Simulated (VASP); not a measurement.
# Fe on the In site in InSe, part 3 of 9

Aim: the formation energy and local structure of Fe on the In site in InSe. The start is a cell from a database of measured crystal structures.

VASP 6.6.1, plane waves and PAW; the level of theory is named at each step.

So far. Step 2 (The host at zero pressure): The run ended after 12 ionic steps, 1.935 eV below its first step, once forces and stress met EDIFFG = -0.02. The relaxed cell has a = 4.029, c = 17.011 Å (conventional setting).

The database entry behind the starting cell differs from later determinations by our own check (c about 1.7 % long), so it need not match the best structure at ambient conditions.

## 3. Screening in the host (continued)

Level of this step: PBEsol; plane waves and PAW (In, Se) (VASP).

From OUTCAR (step 3):

```text
  LATTYP: Found a hexagonal cell.
 ALAT       =     4.0287370739
 C/A-ratio  =     4.2223911222

 Found     16 irreducible k-points:

   k-points           NKPTS =     16   k-points in BZ     NKDIM =     16   number of bands    NBANDS=     26

   dimension x,y,z NGX =    24 NGY =   24 NGZ =   96
   dimension x,y,z NGXF=    48 NGYF=   48 NGZF=  192

   ENCUT  =  300.0 eV  22.05 Ry    4.70 a.u.   5.69  5.69 24.02*2*pi/ulx,y,z

   NELECT =      36.0000    total number of electrons

  Total       -0.1264033     -0.1264033      0.0628145      0.0000000      0.0000000      0.0000000
  in kB       -0.8469796     -0.8469796      0.4208958      0.0000000      0.0000000      0.0000000
  external PRESSURE =      -0.4243545 kB  Pullay stress =       0.0000000 kB

  energy-cutoff  :      300.00
  volume of cell :      239.11
      direct lattice vectors                 reciprocal lattice vectors
     4.028737074  0.000000000  0.000000000     0.248216744  0.143308004  0.000000000
    -2.014368537  3.488988651  0.000000000     0.000000000  0.286616008  0.000000000
     0.000000000  0.000000000 17.010903655     0.000000000  0.000000000  0.058785825

 POSITION                                       TOTAL-FORCE (eV/Angst)
 -----------------------------------------------------------------------------------
      2.01437      1.16300     14.14273        -0.000000      0.000000     -0.000026
     -0.00000      2.32599      5.63728        -0.000000     -0.000000     -0.000026
      2.01437      1.16300     11.37362        -0.000000     -0.000000      0.000026
     -0.00000      2.32599      2.86817        -0.000000     -0.000000      0.000026
      2.01437      1.16300      6.92345         0.000000     -0.000000      0.014685
     -0.00000      2.32599     15.42890         0.000000      0.000000      0.014685
      2.01437      1.16300      1.58200         0.000000     -0.000000     -0.014685
     -0.00000      2.32599     10.08745        -0.000000      0.000000     -0.014685
 -----------------------------------------------------------------------------------
    total drift:                               -0.000000      0.000000      0.000000

 MACROSCOPIC STATIC DIELECTRIC TENSOR (including local field effects in DFT)
 ------------------------------------------------------
           8.412173    -0.000000     0.000000
          -0.000000     8.412173     0.000000
          -0.000000     0.000000    21.598874
 ------------------------------------------------------

 PIEZOELECTRIC TENSOR (including local field effects)  for field in x, y, z        (C/m^2)
          XX          YY          ZZ          XY          YZ          ZX
  --------------------------------------------------------------------------------
  x     0.00000     0.00000     0.00000     0.00000     0.00000     0.00000
  y     0.00000     0.00000     0.00000     0.00000     0.00000     0.00000
  z     0.00000     0.00000     0.00000     0.00000     0.00000     0.00000

 BORN EFFECTIVE CHARGES (including local field effects) (in |e|, cummulative output)
 ---------------------------------------------------------------------------------
 ion    1
    1     2.46172    -0.00000    -0.00000
    2    -0.00000     2.46172    -0.00000
    3     0.00000    -0.00000     1.13139
 ion    2
    1     2.46172    -0.00000     0.00000
    2    -0.00000     2.46172     0.00000
    3    -0.00000     0.00000     1.13139
 ion    3
    1     2.46172    -0.00000     0.00000
    2    -0.00000     2.46172     0.00000
    3    -0.00000     0.00000     1.13139
 ion    4
    1     2.46172    -0.00000    -0.00000
    2    -0.00000     2.46172    -0.00000
    3     0.00000    -0.00000     1.13139
 ion    5
    1    -2.46172     0.00000     0.00000
    2     0.00000    -2.46172    -0.00000
    3    -0.00000    -0.00000    -1.13139
 ion    6
    1    -2.46172     0.00000    -0.00000
    2     0.00000    -2.46172     0.00000
    3    -0.00000     0.00000    -1.13139
 ion    7
    1    -2.46172     0.00000    -0.00000
    2     0.00000    -2.46172     0.00000
    3     0.00000    -0.00000    -1.13139
 ion    8
    1    -2.46172     0.00000     0.00000
    2     0.00000    -2.46172    -0.00000
    3     0.00000    -0.00000    -1.13139

 Eigenvectors and eigenvalues of the dynamical matrix
 ----------------------------------------------------

   1 f  =    6.864294 THz    43.129632 2PiTHz  228.968207 cm-1    28.388427 meV
             X         Y         Z           dx          dy          dz
      2.014369  1.162996 14.142731     0.000000    0.000000    0.413888
     -0.000000  2.325992  5.637279     0.000000    0.000000   -0.413888
      2.014369  1.162996 11.373624     0.000000    0.000000   -0.413888
     -0.000000  2.325992  2.868173     0.000000    0.000000    0.413888
      2.014369  1.162996  6.923452    -0.000000   -0.000000    0.280529
     -0.000000  2.325992 15.428904    -0.000000   -0.000000   -0.280529
      2.014369  1.162996  1.581999    -0.000000   -0.000000   -0.280529
     -0.000000  2.325992 10.087451    -0.000000   -0.000000    0.280529

   2 f  =    6.838462 THz    42.967321 2PiTHz  228.106522 cm-1    28.281592 meV
             X         Y         Z           dx          dy          dz
      2.014369  1.162996 14.142731    -0.000000    0.000000   -0.412938
     -0.000000  2.325992  5.637279     0.000000    0.000000   -0.412938
[...]
X         Y         Z           dx          dy          dz
      2.014369  1.162996 14.142731    -0.148490    0.282463    0.000000
     -0.000000  2.325992  5.637279    -0.148490    0.282463    0.000000
      2.014369  1.162996 11.373624    -0.148490    0.282463    0.000000
     -0.000000  2.325992  2.868173    -0.148490    0.282463    0.000000
      2.014369  1.162996  6.923452     0.179111   -0.340712   -0.000000
     -0.000000  2.325992 15.428904     0.179111   -0.340712   -0.000000
      2.014369  1.162996  1.581999     0.179111   -0.340712   -0.000000
     -0.000000  2.325992 10.087451     0.179111   -0.340712   -0.000000

   6 f  =    5.297512 THz    33.285250 2PiTHz  176.705982 cm-1    21.908740 meV
             X         Y         Z           dx          dy          dz
      2.014369  1.162996 14.142731     0.282463    0.148490   -0.000000
     -0.000000  2.325992  5.637279     0.282463    0.148490    0.000000
      2.014369  1.162996 11.373624     0.282463    0.148490   -0.000000
     -0.000000  2.325992  2.868173     0.282463    0.148490   -0.000000
      2.014369  1.162996  6.923452    -0.340712   -0.179111   -0.000000
     -0.000000  2.325992 15.428904    -0.340712   -0.179111    0.000000
      2.014369  1.162996  1.581999    -0.340712   -0.179111   -0.000000
     -0.000000  2.325992 10.087451    -0.340712   -0.179111    0.000000

   7 f  =    5.295288 THz    33.271273 2PiTHz  176.631782 cm-1    21.899540 meV
             X         Y         Z           dx          dy          dz
      2.014369  1.162996 14.142731    -0.147707    0.280977    0.000000
     -0.000000  2.325992  5.637279     0.147707   -0.280977   -0.000000
      2.014369  1.162996 11.373624    -0.147707    0.280977    0.000000
     -0.000000  2.325992  2.868173     0.147707   -0.280977   -0.000000
      2.014369  1.162996  6.923452    -0.179754    0.341940    0.000000
     -0.000000  2.325992 15.428904     0.179754   -0.341940    0.000000
      2.014369  1.162996  1.581999    -0.179754    0.341940    0.000000
     -0.000000  2.325992 10.087451     0.179754   -0.341940    0.000000

   8 f  =    5.295288 THz    33.271273 2PiTHz  176.631782 cm-1    21.899540 meV
             X         Y         Z           dx          dy          dz
      2.014369  1.162996 14.142731     0.280977    0.147707   -0.000000
     -0.000000  2.325992  5.637279    -0.280977   -0.147707   -0.000000
      2.014369  1.162996 11.373624     0.280977    0.147707   -0.000000
     -0.000000  2.325992  2.868173    -0.280977   -0.147707    0.000000
      2.014369  1.162996  6.923452     0.341940    0.179754    0.000000
     -0.000000  2.325992 15.428904    -0.341940   -0.179754    0.000000
      2.014369  1.162996  1.581999     0.341940    0.179754    0.000000
     -0.000000  2.325992 10.087451    -0.341940   -0.179754    0.000000

   9 f  =    5.184652 THz    32.576129 2PiTHz  172.941376 cm-1    21.441988 meV
             X         Y         Z           dx          dy          dz
      2.014369  1.162996 14.142731     0.143603   -0.273171    0.000000
     -0.000000  2.325992  5.637279     0.143603   -0.273171    0.000000
      2.014369  1.162996 11.373624    -0.143603    0.273171    0.000000
     -0.000000  2.325992  2.868173    -0.143603    0.273171    0.000000
      2.014369  1.162996  6.923452    -0.183050    0.348208   -0.000000
     -0.000000  2.325992 15.428904    -0.183050    0.348208   -0.000000
      2.014369  1.162996  1.581999     0.183050   -0.348208   -0.000000
     -0.000000  2.325992 10.087451     0.183050   -0.348208   -0.000000

  10 f  =    5.184652 THz    32.576129 2PiTHz  172.941376 cm-1    21.441988 meV
             X         Y         Z           dx          dy          dz
      2.014369  1.162996 14.142731    -0.273171   -0.143603   -0.000000
     -0.000000  2.325992  5.637279    -0.273171   -0.143603    0.000000
      2.014369  1.162996 11.373624     0.273171    0.143603   -0.000000
     -0.000000  2.325992  2.868173     0.273171    0.143603   -0.000000
      2.014369  1.162996  6.923452     0.348208    0.183050    0.000000
     -0.000000  2.325992 15.428904     0.348208    0.183050    0.000000
      2.014369  1.162996  1.581999    -0.348208   -0.183050   -0.000000
     -0.000000  2.325992 10.087451    -0.348208   -0.183050    0.000000

  11 f  =    5.181466 THz    32.556108 2PiTHz  172.835086 cm-1    21.428810 meV
             X         Y         Z           dx          dy          dz
      2.014369  1.162996 14.142731     0.144443   -0.274768   -0.000000
     -0.000000  2.325992  5.637279    -0.144443    0.274768   -0.000000
      2.014369  1.162996 11.373624    -0.144443    0.274768   -0.000000
     -0.000000  2.325992  2.868173     0.144443   -0.274768   -0.000000
    [... 145 further lines ...]
      2.014369  1.162996  1.581999    -0.057019    0.313980    0.000000
     -0.000000  2.325992 10.087451    -0.057019    0.313980    0.000000

 MACROSCOPIC STATIC DIELECTRIC TENSOR IONIC CONTRIBUTION
 ------------------------------------------------------
           3.414857    -0.000000     0.000000
          -0.000000     3.414857    -0.000000
           0.000000    -0.000000     0.607010
 ------------------------------------------------------

 ELASTIC MODULI CONTR FROM IONIC RELAXATION (kBar)
 Direction    XX          YY          ZZ          XY          YZ          ZX
 --------------------------------------------------------------------------------
 XX        -363.6205   -105.5388   -214.9731      0.0000     -0.0000     -0.0000
 YY        -105.5388   -363.6205   -214.9731      0.0000     -0.0000     -0.0000
 ZZ        -214.9731   -214.9731   -698.6088      0.0000     -0.0000     -0.0000
 XY           0.0000      0.0000      0.0000   -129.0408      0.0000      0.0000
 YZ          -0.0000     -0.0000     -0.0000      0.0000   -278.7392      0.0000
 ZX           0.0000     -0.0000     -0.0000      0.0000      0.0000   -341.0756
 --------------------------------------------------------------------------------

 PIEZOELECTRIC TENSOR IONIC CONTR  for field in x, y, z        (C/m^2)
          XX          YY          ZZ          XY          YZ          ZX
  --------------------------------------------------------------------------------
  x    -0.00000    -0.00000    -0.00000     0.00000    -0.00000    -0.00000
  y     0.00000    -0.00000    -0.00000     0.00000     0.00000    -0.00000
  z     0.00000     0.00000     0.00000    -0.00000     0.00000    -0.00000

[... 2 parts as in an earlier step ...]

[... 3 further parts left out ...]
```

Energies printed during the response cycles are not total energies of the cell. With a direct gap this small, the dielectric response converges slowly with the mesh, so tensor and charges are uncertain; a mesh that holds the point of the least gap tends to give too large a tensor.

This step gave:

| Property | Result |
| --- | --- |
| pressure of the cell | -0.04244 GPa |
| largest force of the cell | 0.01468 eV/Å |
| Fermi energy | 2.805 eV |
| gap on the k-mesh | 0.3985 eV |
| least direct gap on the k-mesh | 0.3985 eV |

Electronic dielectric tensor with local fields:

```
 8.41  0.00  0.00
 0.00  8.41  0.00
 0.00  0.00 21.60
```

Ionic part of the static dielectric tensor:

```
3.41 0.00 0.00
0.00 3.41 0.00
0.00 0.00 0.61
```

Born effective charge (e), principal values of the symmetric part by kind of site:

```tsv
atom	atoms with these values	low	middle	high	mean
In1	4	1.13	2.46	2.46	2.02
Se5	4	-2.46	-2.46	-1.13	-2.02
```

In full for In1:

```
2.46 0.00 0.00
0.00 2.46 0.00
0.00 0.00 1.13
```

Lines of the infrared spectrum (strongest = 100):

```tsv
position (cm⁻¹)	lines merged	squared mode dipole, relative
13	2	0.0
22	1	0.0
36	2	0.0
37	2	0.0
103	1	0.0
106	1	0.0
173	4	0.0
177	4	100
193	1	11
203	1	0.0
228	1	0.0
229	1	0.0
```

The electrons screen with a mean of 12.81 and the ions add 2.48; the sum enters the correction.

Measured cost of this study's runs, whether or not they are used above (VASP), all on 4 MPI ranks of Intel Xeon Platinum 8488C (Sapphire Rapids), shared host:

| run | level | formula | atoms | charge | k-mesh | cutoff | wall time |
| --- | --- | --- | --- | --- | --- | --- | --- |
| cell relaxation | PBEsol | InSe | 8 | 0 | 5×5×2 | 350 eV | 2.5 min |
| DFPT phonons and dielectric response | PBEsol | InSe | 8 | 0 | 7×7×2 | 300 eV | 6.3 min |
| SCF | PBEsol | InSe | 32 | 0 | 2×2×1 | 300 eV | 29 s |
| cell relaxation | PBEsol, spin-polarised | Fe | 1 | 0 | 13×13×13 | 300 eV | 10 s |
| cell relaxation | PBEsol | In | 1 | 0 | 11×11×11 | 300 eV | 10 s |
| cell relaxation | PBEsol | Se | 3 | 0 | 7×7×6 | 300 eV | 44 s |
| relaxation of atoms | PBEsol, spin-polarised | In15FeSe16 | 32 | 0 | 2×2×1 | 300 eV | 14 min |
| relaxation of atoms | PBEsol, spin-polarised | In15FeSe16 | 32 | -1 | 2×2×1 | 300 eV | 10 min |
| relaxation of atoms | PBEsol, spin-polarised | In15FeSe16 | 32 | -2 | 2×2×1 | 300 eV | 12 min |

## Correction: too coarse a k mesh for the dielectric tensor

The dielectric tensor of the dielectric run of InSe at PBEsol comes from a 7×7×2 mesh. It converges far more slowly with the k mesh than the energy does, because the transitions with the least energy weigh most and often lie in a small part of the zone. VASP doesn't warn of that, so only denser meshes can show it.

The rerun has a denser mesh (without the modes, to save time). Changes to INCAR:

```diff
-KPAR = 4
-IBRION = 8
-NSW = 1
```

KPOINTS:

```
Automatic mesh
0
Gamma
42 42 12
0 0 0
```

VASP rounds the bands to 32 for these ranks. The runs side by side:

| run | k mesh | ε∞ xx | ε∞ zz | Born charge xx of the first In (e) | Born charge xx of the first Se (e) | wall time |
| --- | --- | --- | --- | --- | --- | --- |
| first run | 7×7×2 | 8.412 | 21.599 | 2.462 | -2.462 | 6.3 min |
| the same again | 7×7×2 | 8.412 | 21.599 | 2.462 | -2.462 | 1.9 min (on 32 ranks) |
| test | 11×11×3 | 8.055 | 11.596 | 2.429 | -2.429 | 83 s (on 32 ranks) |
| test | 14×14×4 | 8.038 | 9.735 | 2.427 | -2.427 | 2.7 min (on 32 ranks) |
| test | 21×21×6 | 8.045 | 8.780 | 2.427 | -2.427 | 5.8 min (on 32 ranks) |
| test | 28×28×8 | 8.049 | 8.593 | 2.427 | -2.427 | 11 min (on 32 ranks) |
| rerun | 42×42×12 | 8.051 | 8.524 | 2.427 | -2.427 | 1.6 h |

The last two rows agree within 0.069 in ε∞ and 0.001 e, so these results are converged in this setting to about that. The first run was on 4 MPI ranks of Intel Xeon Platinum 8488C (Sapphire Rapids), shared host. The new runs used another build of VASP 6.6.1, and the rerun was on 8 MPI ranks of AMD EPYC (Zen 5) in a virtual machine, shared host.

ε∞ xx goes from 8.412 to 8.051 (-4.3 %) and ε∞ zz goes from 21.599 to 8.524 (-60.5 %). The new values replace the first ones. The other numbers above are still those of the first settings.

(Continued in part 4 of 9.)

[Lines on the potential files, build, host, timing and source positions are cut from VASP's logs without a mark.]

[Logs are printed without paths, hosts, clocks, repeated set-up lines and the standing remarks that a program may print on its own settings, such as how far it seeks lower states.]

[Hosts, paths, dates, database ids (printed as entryN), source tags and the programs' standing remarks are cut or masked in the printed files.]

[In band tables of VASP the shares of atoms and orbitals are scaled to a sum of 1 inside the atoms' spheres.]

[Runs that stopped without an error message from VASP are left out.]
